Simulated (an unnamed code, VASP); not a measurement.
## CuOs (Cu-Os-Os-Cu stack, (111) layers) in two plane-wave programs

Wanted: the spread between two codes on one cell, functional and k mesh. The cell is taken from a series of runs on this material, whose earlier steps may have relaxed, scaled, displaced or heated it; both programs get it as it stands.

Method: plane waves, with VASP 6.6.1 beside it; PBE, in the unnamed code.

## 1. The structure

The cell holds 4 atoms: 2 Cu and 2 Os. Its edges and angles: a = 2.682 Å, b = 2.682 Å, c = 37.074 Å, α = 90.0°, β = 90.0°, γ = 120.0°. It derives from CuOs. Vacuum lies along c.

Coordinates:

```xyz
4
Lattice="2.6824 0.0000 0.0000 -1.3412 2.3230 0.0000 0.0000 0.0000 37.0736" Properties=species:S:1:pos:R:3
Cu    0.0000    0.0000    5.5557
Cu    0.0000    0.0000   12.0811
Os    0.0000    1.5487    7.7579
Os    1.3412    0.7743    9.8789
```

## 2. VASP: zone-centre phonons, PBE

Second derivatives magnify differences that forces hide, and they need a tight electronic threshold.

Lines of VASP's logs that name or quote its potential files are left out.

Contents of INCAR:

```
SYSTEM = CuOs
PREC = Accurate
ENCUT = 600
EDIFF = 1E-08
NELM = 120
ISMEAR = 1
SIGMA = 0.2
LREAL = .FALSE.
ALGO = Normal
GGA = PE
NBANDS = 25
LASPH = .TRUE.
LORBIT = 11
LWAVE = .FALSE.
LCHARG = .FALSE.
ISIF = 2
LDIPOL = .TRUE.
IDIPOL = 3
DIPOL = 0.5 0.5 0.238
LVHAR = .TRUE.
IBRION = 8
GGA_COMPAT = .FALSE.
NELMDL = -8
KPAR = 2
```

Contents of POSCAR:

```
CuOs
1.0
    2.6824061672      0.0000000000      0.0000000000
   -1.3412030836      2.3230318840      0.0000000000
    0.0000000000      0.0000000000     37.0736010072
Cu Os
2 2
Direct
    0.0000000000      0.0000000000      0.1498553997
    0.0000000000      0.0000000000      0.3258685527
    0.3333333333      0.6666666667      0.2092568465
    0.6666666667      0.3333333333      0.2664671059
```

Contents of KPOINTS:

```
Automatic mesh
0
Gamma
8 8 1
0 0 0
```

Potentials, in the order of the species: Cu and Os (PBE family, release 64).

Run with:

```console
mpirun -np 2 vasp_std
```

Numbers of over 12 decimals in the logs are rounded to 6 here.

Log:

```text
[banner, memory and clock lines left out]
running    2 mpi-ranks, on    1 nodes
 distrk:  each k-point on    1 cores,    2 groups
 distr:  one band on    1 cores,    1 groups

 POSCAR found type information on POSCAR CuOs
 POSCAR found :  2 types and       4 ions
 LDA part: xc-table for (Slater+PW92), standard interpolation
 POSCAR, INCAR and KPOINTS ok, starting setup
 FFT: planning ... GRIDC
 FFT: planning ... GRID_SOFT
 FFT: planning ... GRID
 WAVECAR not read
 entering main loop
       N       E                     dE             d eps       ncg     rms          rms(c)
DAV:   1     0.322551264342E+03    0.32255E+03   -0.15901E+04   500   0.151E+03
DAV:   2     0.132183412541E+02   -0.30933E+03   -0.28631E+03   549   0.345E+02
DAV:   3    -0.273843828624E+02   -0.40603E+02   -0.37351E+02   775   0.140E+02
DAV:   4    -0.312031365068E+02   -0.38188E+01   -0.36390E+01   726   0.446E+01
DAV:   5    -0.313752831330E+02   -0.17215E+00   -0.16021E+00   671   0.861E+00
DAV:   6    -0.313837823356E+02   -0.84992E-02   -0.84139E-02   687   0.146E+00
DAV:   7    -0.313842044231E+02   -0.42209E-03   -0.41722E-03   695   0.219E-01
DAV:   8    -0.313842165199E+02   -0.12097E-04   -0.11926E-04   735   0.227E-02    0.271E+01
DAV:   9    -0.351054084620E+02   -0.37212E+01   -0.58673E+01   663   0.216E+02    0.196E+01
DAV:  10    -0.291498388830E+02    0.59556E+01   -0.46395E+01   702   0.158E+02    0.882E+00
DAV:  11    -0.288476161712E+02    0.30222E+00   -0.11807E+01   903   0.730E+01    0.467E+00
DAV:  12    -0.280568178063E+02    0.79080E+00   -0.35913E+00   870   0.378E+01    0.106E+00
DAV:  13    -0.280734385091E+02   -0.16621E-01   -0.28437E-01   643   0.471E+00    0.640E-01
DAV:  14    -0.280696478181E+02    0.37907E-02   -0.13979E-02   875   0.241E+00    0.270E-01
[...]
DAV:  27    -0.280677095998E+02   -0.24930E-05   -0.20093E-07   617   0.123E-02    0.101E-03
DAV:  28    -0.280677108950E+02   -0.12953E-05   -0.32195E-08   403   0.222E-03    0.404E-04
DAV:  29    -0.280677112487E+02   -0.35364E-06   -0.90128E-09   394   0.121E-03    0.340E-04
DAV:  30    -0.280677114168E+02   -0.16811E-06   -0.68567E-09   394   0.229E-03    0.140E-04
DAV:  31    -0.280677115062E+02   -0.89469E-07   -0.19226E-09   333   0.759E-04    0.726E-05
DAV:  32    -0.280677115495E+02   -0.43265E-07   -0.15440E-09   343   0.908E-04    0.711E-05
DAV:  33    -0.280677115854E+02   -0.35852E-07   -0.91126E-10   346   0.862E-04    0.441E-05
DAV:  34    -0.280677115949E+02   -0.95515E-08   -0.19728E-10   281   0.362E-04
   1 F= -.28067712E+02 E0= -.28069313E+02  d E =0.480454E-02
 Linear response reoptimize wavefunctions to high precision
DAV:   1    -0.280677116079E+02   -0.13016E-07   -0.76948E-11   328   0.259E-04
DAV:   2    -0.280677116079E+02    0.50932E-10    0.78110E-11   288   0.778E-05
 Linear response DOF=           4
 Linear response progress:
  Degree of freedom:   1/  4
       N       E                     dE             d eps       ncg     rms          rms(c)
RMM:   1    -0.231873978565E+00   -0.23187E+00   -0.99056E-02  2473   0.355E+00
RMM:   2    -0.233557092021E+00   -0.16831E-02   -0.81132E-03  2167   0.961E-01    0.932E-02
RMM:   3    -0.233256701688E+00    0.30039E-03   -0.80568E-04  2474   0.226E-01    0.598E-02
RMM:   4    -0.232902106993E+00    0.35459E-03   -0.36173E-04  2474   0.127E-01    0.140E-02
RMM:   5    -0.232915125366E+00   -0.13018E-04   -0.17975E-05  2538   0.266E-02    0.629E-03
RMM:   6    -0.232904098088E+00    0.11027E-04   -0.30883E-06  2305   0.141E-02    0.153E-02
RMM:   7    -0.232877775905E+00    0.26322E-04   -0.97464E-07  2096   0.128E-02    0.163E-03
RMM:   8    -0.232872416554E+00    0.53594E-05   -0.78843E-07  2774   0.576E-03    0.748E-04
RMM:   9    -0.232871605752E+00    0.81080E-06   -0.39020E-08  2347   0.203E-03    0.313E-04
RMM:  10    -0.232871703822E+00   -0.98070E-07   -0.14638E-08  2864   0.764E-04    0.147E-04
RMM:  11    -0.232871772908E+00   -0.69086E-07   -0.17394E-09  2441   0.271E-04    0.105E-04
RMM:  12    -0.232871810928E+00   -0.38021E-07    0.30105E-10  2447   0.253E-04    0.691E-05
RMM:  13    -0.232871767786E+00    0.43142E-07   -0.45196E-10  2481   0.193E-04    0.309E-05
RMM:  14    -0.232871677211E+00    0.90575E-07   -0.31567E-11  2694   0.737E-05    0.200E-05
RMM:  15    -0.232871523107E+00    0.15410E-06    0.14644E-12  2757   0.266E-05    0.942E-06
RMM:  16    -0.232871491709E+00    0.31398E-07   -0.98042E-12  2858   0.156E-05    0.351E-06
RMM:  17    -0.232871449360E+00    0.42349E-07    0.89683E-12  2855   0.125E-05    0.173E-06
RMM:  18    -0.232871459110E+00   -0.97493E-08   -0.11531E-11  2676   0.760E-06    0.455E-07
 first order change of Fermi-energy   0.32657E-03
 force on displaced ion       1 direction 1 :  -0.902   0.000   0.001
 Linear response progress:
  Degree of freedom:   2/  4
       N       E                     dE             d eps       ncg     rms          rms(c)
RMM:   1    -0.148276327841E+01   -0.14828E+01   -0.77638E+00   599   0.612E+01
RMM:   2    -0.492580915314E+00    0.99018E+00   -0.35697E+00   565   0.327E+01    0.236E+00
RMM:   3    -0.101103286231E+02   -0.96177E+01    0.16164E+00   632   0.238E+01    0.169E+01
RMM:   4    -0.297194251776E+00    0.98131E+01   -0.93066E-01   500   0.896E+00    0.142E+00
RMM:   5    -0.273318153405E+00    0.23876E-01   -0.21358E-01   549   0.449E+00    0.734E-01
RMM:   6    -0.257198865425E+00    0.16119E-01   -0.56288E-02   641   0.168E+00    0.114E-01
RMM:   7    -0.258877562991E+00   -0.16787E-02   -0.69364E-03   655   0.630E-01    0.857E-02
RMM:   8    -0.259067196256E+00   -0.18963E-03   -0.10839E-03   726   0.244E-01    0.682E-02
RMM:   9    -0.259161215617E+00   -0.94019E-04   -0.11126E-04   616   0.114E-01    0.680E-02
RMM:  10    -0.259311878954E+00   -0.15066E-03   -0.20062E-04   670   0.134E-01    0.193E-02
RMM:  11    -0.259308366948E+00    0.35120E-05   -0.49993E-05   666   0.685E-02    0.107E-02
RMM:  12    -0.259305014408E+00    0.33525E-05   -0.20554E-05   774   0.265E-02    0.112E-02
RMM:  13    -0.259301659578E+00    0.33548E-05   -0.54332E-06   651   0.148E-02    0.729E-03
RMM:  14    -0.259316129153E+00   -0.14470E-04   -0.63109E-06   690   0.131E-02    0.277E-03
[...]
RMM:  24    -0.259344446543E+00   -0.27189E-06   -0.54075E-08   755   0.312E-04    0.911E-05
RMM:  25    -0.259344287934E+00    0.15861E-06    0.42118E-08   595   0.201E-04    0.524E-05
RMM:  26    -0.259344357223E+00   -0.69289E-07    0.54952E-09   809   0.121E-04    0.176E-05
RMM:  27    -0.259344341481E+00    0.15742E-07   -0.80789E-09   655   0.502E-05    0.162E-05
RMM:  28    -0.259344326902E+00    0.14578E-07   -0.63935E-10   813   0.340E-05    0.104E-05
RMM:  29    -0.259344314612E+00    0.12291E-07   -0.56581E-10   777   0.169E-05    0.104E-05
RMM:  30    -0.259344266306E+00    0.48306E-07    0.18491E-09   744   0.237E-05    0.203E-06
RMM:  31    -0.259344263666E+00    0.26405E-08   -0.10039E-10   817   0.120E-05    0.181E-06
 first order change of Fermi-energy   0.21265E+00
 force on displaced ion       1 direction 3 :   0.000  -0.000   8.765
 Linear response progress:
  Degree of freedom:   3/  4
       N       E                     dE             d eps       ncg     rms          rms(c)
RMM:   1    -0.192976755947E+00   -0.19298E+00   -0.11957E-01  2890   0.232E+00
RMM:   2    -0.189294531987E+00    0.36822E-02   -0.38331E-03  2035   0.783E-01    0.133E-01
RMM:   3    -0.188397532453E+00    0.89700E-03   -0.14089E-03  2468   0.285E-01    0.819E-02
RMM:   4    -0.187583997497E+00    0.81353E-03   -0.91155E-04  2644   0.171E-01    0.144E-02
RMM:   5    -0.187644617414E+00   -0.60620E-04   -0.33093E-05  2424   0.404E-02    0.605E-03
RMM:   6    -0.187641261866E+00    0.33555E-05   -0.56983E-06  2557   0.156E-02    0.138E-02
RMM:   7    -0.187631482625E+00    0.97792E-05   -0.12024E-06  2252   0.132E-02    0.347E-03
RMM:   8    -0.187630562059E+00    0.92057E-06   -0.75285E-07  2242   0.102E-02    0.253E-03
RMM:   9    -0.187630535880E+00    0.26179E-07   -0.55293E-07  2344   0.638E-03    0.290E-04
RMM:  10    -0.187630038792E+00    0.49709E-06   -0.23409E-07  2841   0.234E-03    0.315E-04
RMM:  11    -0.187629523115E+00    0.51568E-06   -0.20101E-08  2594   0.746E-04    0.160E-04
RMM:  12    -0.187628775378E+00    0.74774E-06   -0.13809E-08  2773   0.353E-04    0.977E-05
RMM:  13    -0.187628508068E+00    0.26731E-06   -0.30724E-09  2554   0.161E-04    0.340E-05
RMM:  14    -0.187628473423E+00    0.34645E-07    0.32635E-10  2880   0.672E-05    0.137E-05
RMM:  15    -0.187628448644E+00    0.24779E-07    0.80127E-10  2913   0.239E-05    0.629E-06
RMM:  16    -0.187628423937E+00    0.24707E-07    0.18542E-10  2835   0.138E-05    0.261E-06
RMM:  17    -0.187628424661E+00   -0.72344E-09    0.27209E-10  2901   0.666E-06    0.762E-07
 first order change of Fermi-energy  -0.45067E-04
 force on displaced ion       3 direction 1 :  -4.573  -0.000  -0.000
 Linear response progress:
  Degree of freedom:   4/  4
       N       E                     dE             d eps       ncg     rms          rms(c)
RMM:   1    -0.883124329819E+00   -0.88312E+00   -0.40841E+00   650   0.439E+01
RMM:   2    -0.390431660883E+00    0.49269E+00   -0.18961E+00   580   0.232E+01    0.172E+00
RMM:   3    -0.529488687492E+01   -0.49045E+01    0.17404E+00   643   0.170E+01    0.121E+01
RMM:   4    -0.289409156269E+00    0.50055E+01   -0.32821E-01   503   0.623E+00    0.104E+00
RMM:   5    -0.286651103410E+00    0.27581E-02   -0.12433E-01   597   0.326E+00    0.489E-01
RMM:   6    -0.281194732280E+00    0.54564E-02   -0.26415E-02   700   0.121E+00    0.148E-01
RMM:   7    -0.282087112288E+00   -0.89238E-03   -0.40382E-03   631   0.606E-01    0.116E-01
RMM:   8    -0.282514874821E+00   -0.42776E-03   -0.18692E-03   611   0.420E-01    0.720E-02
RMM:   9    -0.282622031831E+00   -0.10716E-03   -0.68589E-04   642   0.223E-01    0.486E-02
RMM:  10    -0.282620340141E+00    0.16917E-05   -0.20825E-04   741   0.862E-02    0.971E-03
RMM:  11    -0.282664427491E+00   -0.44087E-04   -0.51969E-05   792   0.292E-02    0.615E-03
RMM:  12    -0.282702583987E+00   -0.38156E-04   -0.65414E-06   635   0.171E-02    0.430E-03
RMM:  13    -0.282737616325E+00   -0.35032E-04   -0.46991E-06   703   0.130E-02    0.437E-03
RMM:  14    -0.282750877736E+00   -0.13261E-04   -0.10717E-06   736   0.525E-03    0.301E-03
[...]
RMM:  20    -0.282798159649E+00   -0.11636E-05   -0.46645E-08   703   0.927E-04    0.103E-04
RMM:  21    -0.282797760832E+00    0.39882E-06    0.36235E-08   758   0.383E-04    0.832E-05
RMM:  22    -0.282796484115E+00    0.12767E-05    0.19160E-08   793   0.324E-04    0.908E-05
RMM:  23    -0.282796444714E+00    0.39401E-07   -0.20573E-08   642   0.153E-04    0.645E-05
RMM:  24    -0.282795955156E+00    0.48956E-06   -0.85983E-09   713   0.174E-04    0.336E-05
RMM:  25    -0.282795629716E+00    0.32544E-06   -0.85797E-10   826   0.714E-05    0.227E-05
RMM:  26    -0.282795369757E+00    0.25996E-06   -0.29763E-09   660   0.954E-05    0.147E-05
RMM:  27    -0.282795364145E+00    0.56120E-08   -0.72715E-11   806   0.570E-05    0.975E-06
 first order change of Fermi-energy   0.70079E+00
 force on displaced ion       3 direction 3 :  -0.000   0.000 -28.578
 Linear response finished
```

## Correction: the dipole correction in a response run

The input of VASP's phonon run in step 2 combines linear response (IBRION = 8) with the dipole correction (LDIPOL). VASP doesn't warn of that, but in this version the combination can spoil the modes that move atoms along the normal. The modes show it: a free slab can be moved in any direction at no cost, so three of them must be zero, yet only two lie within 10 cm⁻¹ of zero.

The rerun leaves the dipole correction out. Changes to INCAR:

```diff
-LDIPOL = .TRUE.
-IDIPOL = 3
-DIPOL = 0.5 0.5 0.238
-LVHAR = .TRUE.
-KPAR = 2
+KPAR = 4
```

KPAR shares the k points among the ranks. Before and after:

| run | LDIPOL |
| --- | --- |
| first run | on |
| rerun | off |
| finite displacements | on |

The modes in cm⁻¹, with imaginary ones negative and each column sorted, so that a row need not be the same vibration throughout:

| no. | first run | rerun | finite displacements |
| --- | --- | --- | --- |
| 1 | -312.7 | -0.8 | -0.2 |
| 2 | -0.8 | -0.8 | -0.1 |
| 3 | -0.8 | -0.7 | -0.1 |
| 4 | 60.0 | 60.0 | 61.6 |
| 5 | 60.0 | 60.0 | 61.6 |
| 6 | 73.7 | 73.7 | 73.9 |
| 7 | 73.7 | 73.7 | 73.9 |
| 8 | 108.5 | 108.5 | 108.8 |
| 9 | 108.5 | 108.5 | 108.8 |
| 10 | 142.4 | 142.1 | 141.2 |
| 11 | 190.1 | 169.3 | 168.6 |
| 12 | 219.3 | 219.3 | 219.2 |

Finite displacements (IBRION = 6) are an independent check, and do work with the dipole correction. Row by row, the rerun and that check differ by at most 1.7 cm⁻¹. Differences are taken before rounding. The first run was on 2 MPI ranks of Intel Xeon Platinum 8488C (Sapphire Rapids), shared host. The new runs used another build of VASP 6.6.1, on 4 MPI ranks of AMD EPYC (Zen 3) in a virtual machine, shared host.

Row by row, the first run and the rerun differ most at no. 1 (-312.7 against -0.8 cm⁻¹) and no. 11 (190.1 against 169.3 cm⁻¹). The new values replace the first ones. The other numbers above are still those of the first settings.

[end of part 1 of 3]

[Lines on the potential files, build, host, timing and source positions are cut from VASP's logs without a mark.]

[Logs are printed without paths, hosts, clocks, repeated set-up lines and the standing remarks that a program may print on its own settings, such as how far it seeks lower states.]

[Hosts, paths, dates, database ids (printed as entryN), source tags and the programs' standing remarks are cut or masked in the printed files.]

[VASP runs that did not converge can be left out without a line of their own.]
